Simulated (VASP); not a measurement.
# NaCaF3 (Pm-3m) in VASP: notebook, part 2 of 2

VASP 6.6.1.

## 4. Single point, PBE (16.35 Å³/atom)

This run uses another cell than the first one, of 16.35 Å³/atom.

Contents of INCAR:

```
SYSTEM = NaCaF3
ALGO = Normal
EDIFF = 1E-6
ENCUT = 970
GGA = PE
GGA_COMPAT = .FALSE.
ISIF = 2
ISMEAR = 0
LASPH = .TRUE.
LCHARG = .TRUE.
LELF = .TRUE.
LREAL = .FALSE.
LVHAR = .TRUE.
LWAVE = .FALSE.
NBANDS = 28
NELM = 120
PREC = Accurate
SIGMA = 0.01
```

Contents of KPOINTS:

```
k-points
0
G
  6 6 6
  0 0 0
```

Contents of POSCAR:

```
NaCaF3
1.0
    4.3397357038      0.0000000000      0.0000000000
    0.0000000000      4.3397357038      0.0000000000
    0.0000000000      0.0000000000      4.3397357038
Na Ca F
1 1 3
Direct
    0.0000000000      0.0000000000      0.0000000000
    0.5000000000      0.5000000000      0.5000000000
    0.5000000000      0.5000000000      0.0000000000
    0.5000000000      0.0000000000      0.5000000000
    0.0000000000      0.5000000000      0.5000000000
```

Potentials or basis: VASP PAW PBE potentials, release 64 (Na_sv, Ca_sv, F).

Started as:

```bash
$ cat potpaw_PBE.64/Na_sv/POTCAR potpaw_PBE.64/Ca_sv/POTCAR potpaw_PBE.64/F/POTCAR > POTCAR
$ mpirun -np 1 vasp_std > vasp.out
```

OUTCAR:

```text
SYSTEM = NaCaF3
   EDIFF = 1E-6
   ENCUT = 970
   GGA = PE
   ISIF = 2
   ISMEAR = 0
   LASPH = .TRUE.
   LREAL = .FALSE.
   NELM = 120
   PREC = Accurate

 ion  position               nearest neighbor table
   1  0.000  0.000  0.000-
   2  0.500  0.500  0.500-   3 2.17   4 2.17   5 2.17   3 2.17   4 2.17   5 2.17
   3  0.500  0.500  0.000-   2 2.17   2 2.17
   4  0.500  0.000  0.500-   2 2.17   2 2.17
   5  0.000  0.500  0.500-   2 2.17   2 2.17

  LATTYP: Found a simple cubic cell.
 ALAT       =     4.3397357038

  Lattice vectors:

 A1 = (   4.3397357038,   0.0000000000,   0.0000000000)
 A2 = (   0.0000000000,   4.3397357038,   0.0000000000)
 A3 = (   0.0000000000,   0.0000000000,   4.3397357038)

Analysis of symmetry for initial positions (statically):
=====================================================================
 Subroutine PRICEL returns:
 Original cell was already a primitive cell.

 Routine SETGRP: Setting up the symmetry group for a
 simple cubic supercell.

 Subroutine GETGRP returns: Found 48 space group operations
 (whereof 48 operations were pure point group operations)
 out of a pool of 48 trial point group operations.

The static configuration has the point symmetry O_h .

Analysis of symmetry for dynamics (positions and initial velocities):
=====================================================================
 Subroutine PRICEL returns:
 Original cell was already a primitive cell.

 Routine SETGRP: Setting up the symmetry group for a
 simple cubic supercell.

 Subroutine GETGRP returns: Found 48 space group operations
 (whereof 48 operations were pure point group operations)
 out of a pool of 48 trial point group operations.

The dynamic configuration has the point symmetry O_h .

 Subroutine INISYM returns: Found 48 space group operations
 (whereof 48 operations are pure point group operations),
 and found     1 'primitive' translations

----------------------------------------------------------------------------------------

                                     Primitive cell

  volume of cell :      81.7316

  direct lattice vectors                    reciprocal lattice vectors
     4.339735704  0.000000000  0.000000000     0.230428779  0.000000000  0.000000000
     0.000000000  4.339735704  0.000000000     0.000000000  0.230428779  0.000000000
     0.000000000  0.000000000  4.339735704     0.000000000  0.000000000  0.230428779

  length of vectors
     4.339735704  4.339735704  4.339735704     0.230428779  0.230428779  0.230428779

  position of ions in fractional coordinates (direct lattice)
     0.000000000  0.000000000  0.000000000
     0.500000000  0.500000000  0.500000000
     0.500000000  0.500000000  0.000000000
     0.500000000  0.000000000  0.500000000
     0.000000000  0.500000000  0.500000000

  ion indices of the primitive-cell ions
   primitive index   ion index
                 1           1
                 2           2
                 3           3
                 4           4
                 5           5

----------------------------------------------------------------------------------------

 KPOINTS: k-points

Automatic generation of k-mesh.
 Grid dimensions read from file:
 generate k-points for:    6    6    6

 Generating k-lattice:

  Cartesian coordinates                     Fractional coordinates (reciprocal lattice)
     0.038404797  0.000000000  0.000000000     0.166666667  0.000000000  0.000000000
     0.000000000  0.038404797  0.000000000     0.000000000  0.166666667  0.000000000
     0.000000000  0.000000000  0.038404797     0.000000000  0.000000000  0.166666667

  Length of vectors
     0.038404797  0.038404797  0.038404797

  Shift w.r.t. Gamma in fractional coordinates (k-lattice)
     0.000000000  0.000000000  0.000000000

 Subroutine IBZKPT returns following result:
 ===========================================

 Found     20 irreducible k-points:

 Following reciprocal coordinates:
            Coordinates               Weight
  0.000000  0.000000  0.000000      1.000000
  0.166667  0.000000  0.000000      6.000000
  0.333333  0.000000  0.000000      6.000000
  0.500000  0.000000  0.000000      3.000000
  0.166667  0.166667  0.000000     12.000000
  0.333333  0.166667  0.000000     24.000000
[... 12 lines left out ...]
  0.500000  0.500000  0.333333      6.000000
  0.500000  0.500000  0.500000      1.000000
   k-points           NKPTS =     20   k-points in BZ     NKDIM =     20   number of bands    NBANDS=     28
   number of dos      NEDOS =    301   number of ions     NIONS =      5
   total plane-waves  NPLWV = 110592
   dimension x,y,z NGX =    48 NGY =   48 NGZ =   48
   dimension x,y,z NGXF=    96 NGYF=   96 NGZF=   96
   ions per type =               1   1   3
   NGX,Y,Z   is equivalent  to a cutoff of  18.39, 18.39, 18.39 a.u.
   NGXF,Y,Z  is equivalent  to a cutoff of  36.78, 36.78, 36.78 a.u.
 SYSTEM =  NaCaF3
   PREC   = accura    normal or accurate (medium, high low for compatibility)
   ISTART =      0    job   : 0-new  1-cont  2-samecut
   ICHARG =      2    charge: 1-file 2-atom 10-const
   ISPIN  =      1    spin polarized calculation?
   LNONCOLLINEAR =      F non collinear calculations
   LSORBIT =      F    spin-orbit coupling
   LASPH  =      T    aspherical Exc in radial PAW
   ENCUT  =  970.0 eV  71.29 Ry    8.44 a.u.  11.02 11.02 11.02*2*pi/ulx,y,z
   NELM   =    120;   NELMIN=  2; NELMDL= -5     # of ELM steps
   EDIFF  = 0.1E-05   stopping-criterion for ELM
   LREAL  =      F    real-space projection
   EDIFFG = 0.1E-04   stopping-criterion for IOM
   NSW    =      0    number of steps for IOM
   IBRION =     -1    ionic relax: 0-MD 1-quasi-New 2-CG
   NFREE  =      0    steps in history (QN), initial steepest desc. (CG)
   ISIF   =      2    stress and relaxation
   ISYM   =      2    0-nonsym 1-usesym 2-fastsym
   POTIM  = 0.5000    time-step for ionic-motion
   TEBEG  =    0.0;   TEEND  =   0.0 temperature during run
   PSTRESS=    0.0 pullay stress
   NELECT =      40.0000    total number of electrons
   NUPDOWN=      -1.0000    fix difference up-down
   EMIN   =  10.00;   EMAX   =-10.00  energy-range for DOS
   EFERMI =   0.00;   METHOD = LEGACY
   ISMEAR =     0;   SIGMA  =   0.01  broadening in eV -4-tet -1-fermi 0-gaus
   EFERMI_NEDOS =   21; number of points for ismear=-14 and -15
   IALGO  =     38    algorithm
   IMIX   =      4    mixing-type and parameters
     AMIX     =   0.40;   BMIX     =  1.00
     AMIX_MAG =   1.60;   BMIX_MAG =  1.00
  volume/ion in A,a.u.               =      16.35       110.31
  Fermi-wavevector in a.u.,A,eV,Ry     =   1.290124  2.437981 22.645818  1.664421
  Thomas-Fermi vector in A             =   2.421975
   LORBIT       =      0    0 simple, 1 ext, 2 COOP (PROOUT), +10 PAW based schemes
   GGA     = PE    functional components
   LHFCALC =     F    Hartree Fock is set to
   AEXX    =    0.0000 exact exchange contribution
   IVDW    =     0    specifies the selected vdW correction
   LEPSILON=     F    determine dielectric tensor
   LRPA    =     F    only Hartree local field effects (RPA)
 non-spin polarized calculation
 Gauss-broadening in eV      SIGMA  =   0.01
  energy-cutoff  :      970.00
  volume of cell :       81.73
 maximum number of plane-waves:      5644
 NGX is ok and might be reduce to    48
   NGX = 23   NGY = 23   NGZ = 23

 number of electron      39.9999989 magnetization

 Free energy of the ion-electron system (eV)
  ---------------------------------------------------
  ext. energy  EPLUGINS =         0.00000000
  ---------------------------------------------------
  free energy    TOTEN  =       -24.94754157 eV

  energy without entropy =      -24.94754157  energy(sigma->0) =      -24.94754157

 E-fermi :  -2.1759     XC(G=0):  -8.3010

 val. band max:       -2.3003344587   @ k =   0.5000   0.5000   0.5000
 cond. band min:       2.8811669029   @ k =   0.0000   0.0000   0.0000
 fundamental gap:      5.1815013615
 Fermi energy:        -2.1758844725

 k-point     1 :       0.0000    0.0000    0.0000
  band No.  band energies     occupation
      1     -51.5764      2.00000
      2     -37.1850      2.00000
      3     -23.4759      2.00000
      4     -23.4759      2.00000
      5     -23.4759      2.00000
      6     -21.6077      2.00000
[... 609 lines left out ...]
     27      10.2642      0.00000
     28      10.3820      0.00000

------------------------ aborting loop because EDIFF is reached ----------------------------------------

  FORCE on cell =-STRESS in cart. coord.  units (eV):
  Direction    XX          YY          ZZ          XY          YZ          ZX
  --------------------------------------------------------------------------------------
  -------------------------------------------------------------------------------------
  Total        1.8991872      1.8991872      1.8991872      0.0000000      0.0000000     -0.0000000
  in kB       37.2296128     37.2296128     37.2296128      0.0000000      0.0000000     -0.0000000
  external PRESSURE =      37.2296128 kB  Pullay stress =       0.0000000 kB

 VOLUME and BASIS-vectors are now :
 -----------------------------------------------------------------------------
  energy-cutoff  :      970.00
  volume of cell :       81.73
      direct lattice vectors                 reciprocal lattice vectors
     4.339735704  0.000000000  0.000000000     0.230428779  0.000000000  0.000000000
     0.000000000  4.339735704  0.000000000     0.000000000  0.230428779  0.000000000
     0.000000000  0.000000000  4.339735704     0.000000000  0.000000000  0.230428779

 POSITION                                       TOTAL-FORCE (eV/Angst)
 -----------------------------------------------------------------------------------
      0.00000      0.00000      0.00000         0.000000      0.000000      0.000000
      2.16987      2.16987      2.16987         0.000000      0.000000      0.000000
      2.16987      2.16987      0.00000         0.000000      0.000000      0.000000
      2.16987      0.00000      2.16987         0.000000      0.000000      0.000000
      0.00000      2.16987      2.16987         0.000000      0.000000      0.000000
 -----------------------------------------------------------------------------------
    total drift:                                0.000000     -0.000000     -0.000000

  FREE ENERGIE OF THE ION-ELECTRON SYSTEM (eV)
  ---------------------------------------------------
  free  energy   TOTEN  =       -24.9475415664 eV

  energy  without entropy=      -24.9475415664  energy(sigma->0) =      -24.94754157
```

stdout:

```text
POSCAR found type information on POSCAR NaCaF
 POSCAR found :  3 types and       5 ions
 scaLAPACK will be used
 LDA part: xc-table for (Slater+PW92), standard interpolation
 POSCAR, INCAR and KPOINTS ok, starting setup
 FFT: planning ... GRIDC
 FFT: planning ... GRID_SOFT
 FFT: planning ... GRID
 WAVECAR not read
 entering main loop
```

Run time: 2.2 min. Hardware: 1 thread of Intel Xeon Platinum 8488C (Sapphire Rapids), shared host; peak memory 0.39 GiB.

Results:

| Quantity | Value |
| --- | --- |
| Free energy | -24.9475 eV |
| Pressure | 3.7 GPa |
| Band gap on the k mesh | 5.18 eV (least direct gap 5.30 eV) |

Levels at points of the mesh, in eV from the valence-band top:
```
           k point  band 16  band 17  band 18  band 19  band 20  band 21  band 22  band 23  band 24  band 25
(0.00, 0.00, 0.00)    -0.43    -0.43    -0.12    -0.12    -0.12     5.18     9.60     9.60     9.60    11.07
(0.50, 0.00, 0.00)    -0.74    -0.74    -0.55    -0.17    -0.17     7.32     8.21     9.74    10.04    10.04
(0.50, 0.50, 0.00)    -0.74    -0.73    -0.73    -0.34    -0.01     8.36     9.70     9.70    10.31    10.31
(0.50, 0.50, 0.50)    -1.43    -1.43     0.00     0.00     0.00     8.60    10.19    10.19    10.19    12.56
```

Caveat: the cell stands under pressure. A k mesh can miss the band edges.

## 5. Single point, PBE

This run uses another cell than the first one, of 16.81 Å³/atom.

Contents of INCAR:

```
SYSTEM = NaCaF3
PREC = Accurate
ENCUT = 970
EDIFF = 1E-6
ISMEAR = 0
SIGMA = 0.01
LREAL = .FALSE.
LASPH = .TRUE.
NELM = 120
ALGO = Normal
ISIF = 2
LWAVE = .FALSE.
LCHARG = .TRUE.
GGA = PE
LELF = .TRUE.
LVHAR = .TRUE.
NBANDS = 28
GGA_COMPAT = .FALSE.
```

Contents of KPOINTS:

```
Automatic mesh
0
G
  6 6 6
  0 0 0
```

POSCAR, as its differences from that of step 4:

```diff
@@ -2,5 +2,5 @@
 1.0
-    4.3397357038      0.0000000000      0.0000000000
-    0.0000000000      4.3397357038      0.0000000000
-    0.0000000000      0.0000000000      4.3397357038
+    4.3805651110      0.0000000000      0.0000000000
+    0.0000000000      4.3805651110      0.0000000000
+    0.0000000000      0.0000000000      4.3805651110
 Na Ca F
```

Started as:

```bash
$ cat potpaw_PBE.64/Na_sv/POTCAR potpaw_PBE.64/Ca_sv/POTCAR potpaw_PBE.64/F/POTCAR > POTCAR
$ mpirun -np 1 vasp_std > vasp.out
```

It took 80 s on 1 thread of Intel Xeon 6975P-C (Granite Rapids), shared host; peak memory 0.39 GiB.

It converged, with:

```
Free energy            : -24.9926 eV
Pressure               : 2.0 GPa
Band gap on the k mesh : 5.10 eV (least direct gap 5.24 eV)
```

Levels at points of the mesh, in eV from the valence-band top:
```
           k point  band 17  band 18  band 19  band 20  band 21  band 22  band 23  band 24
(0.00, 0.00, 0.00)    -0.41    -0.15    -0.15    -0.15     5.10     9.48     9.48     9.48
(0.50, 0.00, 0.00)    -0.72    -0.52    -0.20    -0.20     7.19     8.07     9.62     9.89
(0.50, 0.50, 0.00)    -0.70    -0.70    -0.39    -0.01     8.21     9.55     9.55    10.15
(0.50, 0.50, 0.50)    -1.39     0.00     0.00     0.00     8.47    10.01    10.01    10.01
```

## 6. The runs side by side

```tsv
level	cell	cutoff (eV)	mended	gap on the mesh (eV)	pressure (GPa)
r2SCAN	a = 4.466 Å, 5 atoms	660	-	5.75	-
PBE	a = 4.340 Å, 5 atoms	970	yes	5.18	3.7
PBE	a = 4.381 Å, 5 atoms	970	yes	5.10	2.0
```

Alike in all rows: task single point; potentials or basis VASP PAW PBE potentials, release 64 (Na_sv, Ca_sv, F); no spin polarisation; k mesh 6 × 6 × 6; smearing gaussian 0.01 eV.

Caveats: the cutoff is under 1.25 times the usual one of these potentials, so pressure, stress and relaxed cells hold a basis-set (Pulay) error (at least some runs); the PAW data sets were made with another functional, which shifts forces and pressure a little (at least some runs); the cell stands under pressure (at least some runs).

Total energies depend on the potentials used, so only differences within one code and one set of settings carry meaning.

Refining the calculation:

A setting needs another look in one of the VASP runs behind these results (NaCaF3, r2SCAN, 6×6×6 mesh, Na_sv Ca_sv; its input isn't in this part, but step 6 uses its results). ENCUT = 660 eV leaves little margin over the default cutoff (ENMAX) of the Na_sv potential. An incomplete basis shows most in the stress, where it acts as a false pressure (Pulay stress), and so also in a relaxed cell. The usual choice for stresses is about 1.3 times the largest ENMAX.

The run was repeated with this line in the INCAR, and nothing else changed:

```
ENCUT = 840
```

|  | first run | second run |
| --- | --- | --- |
| pressure (GPa) | -3.65 | -2.34 |
| gap on the k mesh (eV) | 5.75 | 5.75 |

With the change the pressure rises by 1.31 GPa. As far as this setting goes, the second run's values are the better ones. The other settings and the input cell are as before, and weren't tested.

Both runs used VASP 6.6.1, the later one in a build with local bug fixes that don't change this comparison. The second took 147 s on one core of an Intel Xeon 6975P-C, on a shared host.
